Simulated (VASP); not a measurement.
Write the native input for VASP 6.6.1 that does the following.

```yaml
Task: relaxation of cell and atoms
Functional: PBE
Dispersion: D3(BJ)
Potentials_or_basis: VASP PAW PBE potentials, release 64 (Rb_sv, Te)
Cutoff: 600 eV
k_mesh: 10 × 10 × 4
Occupations: gaussian, width 0.1 eV
Spin: no spin polarisation
Dipole_correction: no
Further_INCAR_settings: ALGO = Fast; EDIFF = 1e-06; IBRION = 2; EDIFFG = -0.01; NSW = 100; ISIF = 3
```

The structure of RbTe4 lies in POSCAR:

```
RbTe4
1.0
    4.3480951112      0.0000000000      0.0000000000
    0.0000000000      4.3480951112      0.0000000000
    0.0000000000      0.0000000000      9.7509707172
Rb Te
1 4
Direct
    0.5000000000      0.5000000000      0.0000000000
    0.5000000000      0.0000000000      0.6892188900
    0.0000000000      0.5000000000      0.6892188900
    0.5000000000      0.0000000000      0.3107811100
    0.0000000000      0.5000000000      0.3107811100
```

The input as run:

INCAR

```
SYSTEM = RbTe4
PREC = Accurate ; ENCUT = 600
EDIFF = 1E-6 ; ISMEAR = 0
SIGMA = 0.1 ; LREAL = .FALSE.
LASPH = .TRUE. ; NELM = 80
ALGO = Fast ; ISIF = 3
LWAVE = .FALSE. ; LCHARG = .FALSE.
GGA = PE ; IVDW = 12
IBRION = 2 ; NSW = 100
EDIFFG = -0.01
```

KPOINTS

```
Automatic mesh
0
G
  10 10 4
  0 0 0
```

Potentials or basis: VASP PAW PBE potentials, release 64 (Rb_sv, Te).

Launch:

```bash
$ cat potpaw_PBE.64/Rb_sv/POTCAR potpaw_PBE.64/Te/POTCAR > POTCAR
$ mpirun -np 1 vasp_std > vasp.out
```

Results of the run:

| Item | Value |
| --- | --- |
| Relaxed volume | 37.12 Å³/atom |
| Relaxed cell | a = 4.353 Å, b = 4.353 Å, c = 9.796 Å, α = 90.00°, β = 90.00°, γ = 90.00° |
| Space group after relaxing | P4/mmm (No. 123) |
| Energy gained by relaxing | 0.2 meV/atom |
| Ionic steps | 10 |
| Pressure after relaxing | 0.0 GPa |
| Dispersion energy per atom | -0.359 eV |

Run time: 18 min on 1 thread of Intel(R) Xeon(R) Platinum 8488C (Sapphire Rapids) (shared host), peak memory 0.52 GiB.

Follow-up:

There is a warning in the output of the VASP run above:

```
Your highest band is occupied at some k-points! Unless you are
performing a calculation for an insulator or semiconductor, without
unoccupied bands, you have included TOO FEW BANDS!! Please increase
the parameter NBANDS in file INCAR to ensure that the highest band
is unoccupied at all k-points. It is always recommended to include
a few unoccupied bands to accelerate the convergence of
molecular-dynamics runs (even for insulators or semiconductors),
since the presence of unoccupied bands improves wavefunction
prediction and helps to suppress 'band-crossings'.
```

With 20 bands the highest one wasn't always empty. A run without an empty band can't tell whether further states should be occupied, and if they should, its results are off.

The run was repeated with this line in the INCAR, and nothing else changed:

```
NBANDS = 28
```

The warning no longer appears.

|  | first run | second run |
| --- | --- | --- |
| relaxed volume per atom (Å³) | 37.12 | 37.13 |
| relaxed length of the first cell vector (Å) | 4.353 | 4.353 |
| relaxed length of the third cell vector (Å) | 9.796 | 9.797 |

Here the values hardly move, which could only be known by checking.

Both runs used VASP 6.6.1, the later one in a build with local bug fixes. The second took 43 min on one core of an Intel Xeon Platinum 8375C, on a shared host.
